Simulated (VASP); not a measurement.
Here is a VASP 6.6.1 calculation.

INCAR

```
PREC = Accurate ; ENCUT = 600
EDIFF = 1E-6 ; ISMEAR = 0
SIGMA = 0.1 ; LREAL = F
LASPH = T ; NELM = 120
ALGO = Normal ; ISIF = 2
LWAVE = F ; LCHARG = T
GGA = PS ; LELF = T
LVHAR = T ; NBANDS = 32
GGA_COMPAT = F
```

The input KPOINTS:

```
regular mesh
0
Gamma
  4 4 4
```

Contents of POSCAR:

```
MgW
1.0
    4.8104971171      0.0000000000      0.0149345563
    0.0000000000      3.1315815641      0.0000000000
   -0.0134300569      0.0000000000      4.4329611949
Mg W
2 2
Direct
    0.5000000000      0.2499181982      0.7500000000
    0.5000000000      0.7500818018      0.2500000000
    0.0000000000      0.7487780700      0.7500000000
    0.0000000000      0.2512219300      0.2500000000
```

Potentials or basis: VASP PAW PBE potentials, release 64 (Mg_sv, W_sv).

Command:

```console
$ cat potpaw_PBE.64/Mg_sv/POTCAR potpaw_PBE.64/W_sv/POTCAR > POTCAR
$ mpirun -np 1 vasp_std > vasp.out
```

(1) Predict the band gap on the k mesh.

(2) Estimate the largest force.

(3) Predict the pressure.

Results:

(1) zero (bands 24 and 25 overlap by 1.02 eV).

(2) 0.009 eV/Å.

(3) 0.1 GPa.

Caveat: the k points lie up to 0.50 Å⁻¹ apart, too coarse for converged energies and pressures of a metal; the cutoff is under 1.25 times the usual one of these potentials, so pressure, stress and relaxed cells hold a basis-set (Pulay) error; the PAW data sets were made with another functional, which shifts forces and pressure a little; spin-orbit coupling is left out, which moves the levels of the heavy elements.

Refining the calculation:

There is a fault in the input of the VASP run above. ENCUT = 600 eV leaves little margin over the default cutoff (ENMAX) of the Mg_sv potential. An incomplete basis shows most in the stress, where it acts as a false pressure (Pulay stress), and so also in a relaxed cell. The usual choice for stresses is about 1.3 times the largest ENMAX.

So the calculation was run again with this line in the INCAR, all else as before:

```
ENCUT = 650
```

|  | first run | second run |
| --- | --- | --- |
| pressure (GPa) | 0.10 | -0.10 |

With the change the pressure falls by 0.20 GPa. As far as this setting goes, the second run's values are the better ones. The other settings and the input cell are as before, and weren't tested.

Both runs used VASP 6.6.1, the later one in a build with local bug fixes that don't change this comparison. The second took 32 s on one core of an Intel Xeon 6975P-C, on a shared host.
